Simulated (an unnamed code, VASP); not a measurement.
# Cross-check of Sb (antimonene, 3 layers, AA') between VASP and the unnamed code, part 2 of 2

Wanted: the spread between two codes on one cell, functional and k mesh. The structure shown is the start of the unnamed-code relaxation below; VASP solves that cell, so the two are compared at the walk's first step.

VASP 6.6.1 and the unnamed code.

So far: Set-up; the unnamed code: relaxation, r2SCAN with D4.

## Step 3: VASP: single point, r2SCAN with D4, start cell

Level of this step: r2SCAN with D4; plane waves and PAW (Sb) (VASP).

The same cell, functional, mesh and smearing now go to VASP, with its own data sets.

Lines of VASP's logs that name or quote its potential files are left out.

Contents of INCAR:

```
SYSTEM = Sb
PREC = Accurate
ENCUT = 440
EDIFF = 1E-06
NELM = 120
ISMEAR = -1
SIGMA = 0.05
LREAL = .FALSE.
ALGO = Normal
METAGGA = R2SCAN
IVDW = 13
VDW_S6 = 1
VDW_S8 = 0.6018749
VDW_A1 = 0.51559235
VDW_A2 = 5.77342911
LASPH = .TRUE.
NBANDS = 21
LORBIT = 11
LWAVE = .FALSE.
LCHARG = .FALSE.
ISIF = 2
LDIPOL = .TRUE.
IDIPOL = 3
DIPOL = 0.5 0.5 0.5
LVHAR = .TRUE.
GGA_COMPAT = .FALSE.
EFERMI = MIDGAP
NELMDL = -8
LMIXTAU = .TRUE.
KPAR = 2
```

Contents of POSCAR:

```
Sb
1.0
    4.1200000000      0.0000000000      0.0000000000
   -2.0600000000      3.5680250000      0.0000000000
    0.0000000000      0.0000000000     52.9500000000
Sb
6
Direct
    0.6666667134      0.3333334268      0.3966005666
    0.3333332866      0.6666665732      0.4277620397
    0.3333332866      0.6666665732      0.4844192635
    0.6666667134      0.3333334268      0.5155807365
    0.6666667134      0.3333334268      0.5722379603
    0.3333332866      0.6666665732      0.6033994334
```

Contents of KPOINTS:

```
Automatic mesh
0
Gamma
8 8 1
0 0 0
```

Potentials, in the order of the species: Sb (PBE family, release 64).

Run with:

```
mpirun -np 2 vasp_std
```

Numbers of over 12 decimals in the logs are rounded to 6 here.

The log of the run:

```text
[banner, memory and clock lines left out]
running    2 mpi-ranks, on    1 nodes
 distrk:  each k-point on    1 cores,    2 groups
 distr:  one band on    1 cores,    1 groups

 POSCAR found type information on POSCAR Sb
 POSCAR found :  1 types and       6 ions
|                                                                             |
|               ----> ADVICE to this user running VASP <----                  |
|                                                                             |
|     You enforced a specific xc type in the INCAR file but a different       |
|     [... a line on the potential file left out ...]
|     I HOPE YOU KNOW WHAT YOU ARE DOING!                                     |
|                                                                             |

 LDA part: xc-table for (None), standard interpolation
|                                                                             |
|           W    W    AA    RRRRR   N    N  II  N    N   GGGG   !!!           |
|           W    W   A  A   R    R  NN   N  II  NN   N  G    G  !!!           |
|           W    W  A    A  R    R  N N  N  II  N N  N  G       !!!           |
|           W WW W  AAAAAA  RRRRR   N  N N  II  N  N N  G  GGG   !            |
|           WW  WW  A    A  R   R   N   NN  II  N   NN  G    G                |
|           W    W  A    A  R    R  N    N  II  N    N   GGGG   !!!           |
|                                                                             |
|     One of the lattice vectors is very long (>50 A), but AMIN is rather     |
|     large. This can spoil convergence since charge sloshing might occur     |
|     along the long lattice vector. If problems with convergence are         |
|     observed, try to decrease AMIN to a smaller value (e.g. 0.01).          |
|     Note: This warning only applies if the self-consistency cycle is        |
|     used.                                                                   |
|                                                                             |

 POSCAR, INCAR and KPOINTS ok, starting setup
 FFT: planning ... GRIDC
 FFT: planning ... GRID_SOFT
 FFT: planning ... GRID
 WAVECAR not read
 entering main loop
       N       E                     dE             d eps       ncg     rms          rms(c)
DAV:   1     0.539967675553E+02    0.53997E+02   -0.72467E+03   428   0.815E+02
DAV:   2    -0.135022880850E+03   -0.18902E+03   -0.18301E+03   622   0.153E+02
DAV:   3    -0.155998914749E+03   -0.20976E+02   -0.20707E+02   503   0.571E+01
DAV:   4    -0.156737533126E+03   -0.73862E+00   -0.73615E+00   604   0.131E+01
DAV:   5    -0.156754024020E+03   -0.16491E-01   -0.16483E-01   636   0.219E+00
DAV:   6    -0.156754317757E+03   -0.29374E-03   -0.29364E-03   670   0.264E-01
DAV:   7    -0.156754325229E+03   -0.74722E-05   -0.74716E-05   618   0.370E-02
DAV:   8    -0.156754325522E+03   -0.29310E-06   -0.29283E-06   585   0.579E-03    0.450E+00
DAV:   9    -0.156541717078E+03    0.21261E+00   -0.13152E-01   505   0.247E+00    0.308E+00
DAV:  10    -0.154214718736E+03    0.23270E+01   -0.42568E-01   425   0.430E+00    0.453E-01
DAV:  11    -0.155697206124E+03   -0.14825E+01   -0.29457E-01   420   0.356E+00    0.146E-01
DAV:  12    -0.155505188842E+03    0.19202E+00   -0.72702E-03   485   0.612E-01    0.162E-01
DAV:  13    -0.155492595623E+03    0.12593E-01   -0.28247E-04   586   0.974E-02    0.157E-01
DAV:  14    -0.155452562742E+03    0.40033E-01   -0.64299E-04   468   0.204E-01    0.157E-01
[...]
DAV:  81    -0.152551608390E+03    0.12932E-02   -0.90672E-06   473   0.315E-02    0.772E-02
DAV:  82    -0.152552129260E+03   -0.52087E-03   -0.12195E-05   420   0.432E-02    0.773E-02
DAV:  83    -0.152552556289E+03   -0.42703E-03   -0.55248E-07   235   0.627E-03    0.773E-02
DAV:  84    -0.152531183773E+03    0.21373E-01   -0.22073E-03   420   0.405E-01    0.665E-02
DAV:  85    -0.152529200624E+03    0.19831E-02   -0.89469E-05   520   0.794E-02    0.610E-02
DAV:  86    -0.152530982764E+03   -0.17821E-02   -0.73341E-05   425   0.955E-02    0.568E-02
DAV:  87    -0.152530923560E+03    0.59203E-04   -0.58320E-05   420   0.882E-02    0.528E-02
DAV:  88    -0.152530923308E+03    0.25241E-06   -0.11262E-06   319   0.580E-03
   1 F= -.15326886E+03 E0= -.15326040E+03  d E =-.169262E-01
```

Parts of OUTCAR (step 3):

```text
ion  position               nearest neighbor table
   1  0.667  0.333  0.397-   2 2.89   2 2.89   2 2.89
   2  0.333  0.667  0.428-   1 2.89   1 2.89   1 2.89   3 3.00
   3  0.333  0.667  0.484-   4 2.89   4 2.89   4 2.89   2 3.00
   4  0.667  0.333  0.516-   3 2.89   3 2.89   3 2.89   5 3.00
   5  0.667  0.333  0.572-   6 2.89   6 2.89   6 2.89   4 3.00
   6  0.333  0.667  0.603-   5 2.89   5 2.89   5 2.89

  LATTYP: Found a hexagonal cell.
 ALAT       =     4.1200000000
 C/A-ratio  =    12.8519417476

 Subroutine GETGRP returns: Found 12 space group operations
 (whereof 12 operations were pure point group operations)

The static configuration has the point symmetry D_3d.

 Found     10 irreducible k-points:

   k-points           NKPTS =     10   k-points in BZ     NKDIM =     10   number of bands    NBANDS=     21

   dimension x,y,z NGX =    28 NGY =   28 NGZ =  378
   dimension x,y,z NGXF=    56 NGYF=   56 NGZF=  756

   ENCUT  =  440.0 eV  32.34 Ry    5.69 a.u.   7.05  7.05 90.56*2*pi/ulx,y,z

   NELECT =      30.0000    total number of electrons

 k-points in reciprocal lattice and weights: Automatic mesh
   0.00000000  0.00000000  0.00000000       0.016
   0.12500000  0.00000000  0.00000000       0.094
   0.25000000  0.00000000  0.00000000       0.094
   0.37500000  0.00000000  0.00000000       0.094
   0.50000000  0.00000000  0.00000000       0.047
   0.12500000  0.12500000  0.00000000       0.094
   0.25000000  0.12500000  0.00000000       0.188
   0.37500000  0.12500000  0.00000000       0.188
   0.25000000  0.25000000  0.00000000       0.094
   0.37500000  0.25000000  0.00000000       0.094

 dipolmoment           0.000000      0.000000     -0.000000 electrons x Angstroem

 average (electrostatic) potential at core
       1 -99.7683       2 -99.8773       3 -99.7063       4 -99.7063       5 -99.8773
       6 -99.7683

 E-fermi :  -1.4782

 k-point     1 :       0.0000    0.0000    0.0000
  band No.  band energies     occupation
    ...
     10      -2.7743      2.00000
     11      -2.5648      2.00000
     12      -2.5648      2.00000
     13      -2.2228      2.00000
     14      -2.2228      2.00000
     15      -1.1736      0.00451
     16      -0.7568      0.00000
     17      -0.0026      0.00000
     18      -0.0026      0.00000
     19       0.3808      0.00000
    ...

 k-point     2 :       0.1250    0.0000    0.0000
  band No.  band energies     occupation
    ...
     10      -3.5816      2.00000
     11      -3.1295      2.00000
     12      -2.9238      2.00000
     13      -2.5880      2.00000
     14      -2.5433      2.00000
     15      -0.8911      0.00002
     16      -0.6421      0.00000
     17      -0.0528      0.00000
     18       0.2333      0.00000
     19       0.3500      0.00000
    ...

 k-point     3 :       0.2500    0.0000    0.0000
  band No.  band energies     occupation
    ...
     11      -3.7539      2.00000
     12      -3.5536      2.00000
     13      -3.2250      2.00000
     14      -2.8328      2.00000
     15      -1.6289      1.90627
     16      -1.3350      0.10788
     17      -0.6679      0.00000
     18       0.2492      0.00000
     19       0.4301      0.00000
     20       0.6603      0.00000
    ...

  DFT-D4 for vdW energy calculation

  Edisp (eV):   -0.73794

  Total       3.55589     3.55589     7.44984     0.00000     0.00000     0.00000
  in kB       7.31926     7.31927    15.33438     0.00000     0.00000     0.00000
  external pressure =        9.99 kB  Pullay stress =        0.00 kB

  energy-cutoff  :      440.00
  volume of cell :      778.38
      direct lattice vectors                 reciprocal lattice vectors
     4.120000000  0.000000000  0.000000000     0.242718447  0.140133547  0.000000000
    -2.060000000  3.568025000  0.000000000     0.000000000  0.280267095  0.000000000
     0.000000000  0.000000000 52.950000000     0.000000000  0.000000000  0.018885741

 POSITION                                       TOTAL-FORCE (eV/Angst)
 -----------------------------------------------------------------------------------
      2.06000      1.18934     21.00000        -0.000000      0.000000     -0.019546
      0.00000      2.37868     22.65000        -0.000000      0.000000     -0.963450
      0.00000      2.37868     25.65000         0.000000     -0.000000      0.568551
      2.06000      1.18934     27.30000         0.000000     -0.000000     -0.568551
      2.06000      1.18934     30.30000         0.000000     -0.000000      0.963450
      0.00000      2.37868     31.95000         0.000000     -0.000000      0.019546
 -----------------------------------------------------------------------------------
    total drift:                                0.000000     -0.000000     -0.000000

  FREE ENERGIE OF THE ION-ELECTRON SYSTEM (eV)
  ---------------------------------------------------
  free  energy   TOTEN  =      -153.2688603799 eV

  energy  without entropy=     -153.2519341313  energy(sigma->0) =     -153.26039726

 vacuum level on the upper side and lower side of the slab         2.685         2.685

 total charge
# of ion       s       p       d       tot
------------------------------------------
    1        1.195   1.150   0.028   2.373
    2        1.198   1.171   0.036   2.404
    3        1.216   1.151   0.037   2.404
    4        1.216   1.151   0.037   2.404
    5        1.198   1.171   0.036   2.404
    6        1.195   1.150   0.028   2.373
--------------------------------------------------
tot          7.218   6.944   0.202  14.363

[... 3 further parts left out ...]
```

## Step 4: Comparison

Known differences besides the potentials themselves: VASP keeps PBE cores, the unnamed code makes them for the functional; the unnamed code cuts the interaction across the vacuum, VASP repeats the sheet with a dipole correction; the data sets hold 90 valence electrons in the unnamed code (on its default PAW (the set named soft_2) files) and 30 in VASP; the cutoff is 500 eV in the unnamed code and 440 eV in VASP. Total energies have different zeros and are not compared.

Forces (eV/Å; atoms numbered as in POSCAR):

```csv
atom,"unnamed code x, y, z","VASP x, y, z"
Sb1,"0.000, 0.000, 0.197","0.000, 0.000, -0.020"
Sb2,"0.000, 0.000, -1.054","0.000, 0.000, -0.963"
Sb3,"0.000, 0.000, 0.656","0.000, 0.000, 0.569"
Sb4,"0.000, 0.000, -0.656","0.000, 0.000, -0.569"
Sb5,"0.000, 0.000, 1.054","0.000, 0.000, 0.963"
Sb6,"0.000, 0.000, -0.197","0.000, 0.000, 0.020"
```

The forces differ by 84 meV/Å r.m.s., which is 22.4 % of the r.m.s. force of 0.373 eV/Å (both taken over all components). VASP's last cycles still show a density residual of 5e-03, so its state may not be settled. With vacuum in the cell, a pressure given here is an average over mostly empty space and none of the material.

## Step 5: Further runs

Further runs change the set-up of one program: the unnamed code's method, potentials or start, or VASP's data sets, cutoff or form of LDA. The table gives that difference for each run.

```csv
run,r.m.s. force difference (meV/Å)
as above,84
VASP with the data sets Sb_d_GW,8.3
```

## Step 6: Results

```yaml
r_m_s_force_difference_single_point_r2scan_with_d4_start_cell: 22 % of the r.m.s. force
```

The r.m.s. force difference is 22 % of the r.m.s. force (single point, r2SCAN with D4, start cell), beyond the 3 % picked in this series as the mark of a large difference. The data sets hold unlike numbers of valence electrons (90 in the unnamed code and 30 in VASP), so part of the differences comes from the potentials. Single point, r2SCAN with D4, start cell, VASP with the data sets Sb_d_GW: r.m.s. force difference goes from 84 to 8.3 meV/Å. VASP runs on this material, other cells of it included, that failed, at least at their first try: single point, r2SCAN (not converged). How closely two codes agree says nothing of how well the functional describes the real material.

[Lines on the potential files, build, host, timing and source positions are cut from VASP's logs without a mark.]

[Logs are printed without paths, hosts, clocks, repeated set-up lines and the standing remarks that a program may print on its own settings, such as how far it seeks lower states.]

[Hosts, paths, dates, database ids (printed as entryN), source tags and the programs' standing remarks are cut or masked in the printed files.]
